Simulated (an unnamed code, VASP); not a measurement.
MgO: VASP beside the unnamed code

The input INCAR:

```
SYSTEM = MgO
PREC = Accurate
ENCUT = 600
EDIFF = 1E-6
ISMEAR = -1
SIGMA = 0.05
LREAL = .False.
LASPH = .True.
NELM = 120
ALGO = Normal
ISIF = 2
LWAVE = .False.
LCHARG = .True.
LELF = .True.
LVHAR = .True.
NBANDS = 24
GGA_COMPAT = .False.
```

KPOINTS

```
Automatic mesh
0
Gamma
  9 9 6
  0 0 0
```

The input POSCAR:

```
MgO
1.0
    3.2855864049      0.0000000000      0.0000000000
   -1.6427932025      2.8454012930      0.0000000000
    0.0000000000      0.0000000000      4.9494385035
Mg O
2 2
Direct
    0.6666666667      0.3333333333      0.5021597400
    0.3333333333      0.6666666667      0.0021597400
    0.6666666667      0.3333333333      0.9024402600
    0.3333333333      0.6666666667      0.4024402600
```

input.yaml

```yaml
crystal:
  lattice:
    - [3.2855864049, 0.0, 0.0]
    - [-1.6427932025, 2.845401293, 0.0]
    - [0.0, 0.0, 4.9494385035]
  atoms:
    - { symbol: Mg, position: [0.6666666667, 0.3333333333, 0.50215974] }
    - { symbol: Mg, position: [0.3333333333, 0.6666666667, 0.00215974] }
    - { symbol: O, position: [0.6666666667, 0.3333333333, 0.90244026] }
    - { symbol: O, position: [0.3333333333, 0.6666666667, 0.40244026] }
hamiltonian:
  xc: lda
  pseudopotentials: { kind: paw }
kpoints:
  mp_grid: { grid: [9, 9, 6] }
scf:
  occupations: { method: fermi_dirac, width: 0.05 }
output:
  forces: true
  stress: true
  eigenvalues: true
```

Alike in both runs: task single point; functional LDA; k mesh 9 × 9 × 6; occupations fermi-dirac, width 0.05 eV; no spin polarisation.

|  | VASP | unnamed code |
| --- | --- | --- |
| version | VASP 6.6.1 | unnamed code |
| potentials or method | VASP PAW LDA potentials, release 64 (Mg_sv, O) | unnamed-code PAW |
| plane-wave cutoff (eV) | 600 | 420 |
| valence electrons in the cell | 32 | 32 |

```tsv
	VASP	unnamed code	unnamed code less VASP
gap on the k mesh at the Fermi level (eV)	3.48	3.47	-0.013
least direct gap on the mesh (eV)	3.48	3.47	-0.013
rms of the force components (eV/Å)	0.007	0.012	+0.0047
```

LDA's correlation is that of Perdew and Zunger in VASP and of Perdew and Wang (1992) in the unnamed code. Atom by atom the forces differ by 0.005 eV/Å (rms over components).

Noted on VASP's run: the cutoff is short for stress, so the pressure is rough. Noted on the unnamed code's run: odd divisions of the mesh miss points on the zone boundary, where band edges often lie, so the gap on the mesh can be too wide.

A second look at the settings:

A setting needs another look in the VASP run above. ENCUT = 600 eV leaves little margin over the default cutoff (ENMAX) of the Mg_sv potential. An incomplete basis shows most in the stress, where it acts as a false pressure (Pulay stress), and so also in a relaxed cell. The usual choice for stresses is about 1.3 times the largest ENMAX.

So the calculation was run again with this line in the INCAR, all else as before:

```
ENCUT = 650
```

|  | first run | second run |
| --- | --- | --- |
| pressure (GPa) | -1.59 | -1.91 |
| gap on the k mesh (eV) | 3.48 | 3.48 |
| largest force on an atom (eV/Å) | 0.013 | 0.011 |

With the change the pressure falls by 0.32 GPa. As far as this setting goes, the second run's values are the better ones. The other settings and the input cell are as before, and weren't tested.

Both runs used VASP 6.6.1, the later one in a build with local bug fixes that don't change this comparison.

Launch commands:

- VASP: `mpirun -np 1 vasp_std > vasp.out`
- unnamed code (one of its runs): `dft run input.yaml --threads 1 --pin off --max-ram 3584MiB --backend cpu --events-out ev --progress --plain --runs-dir out`
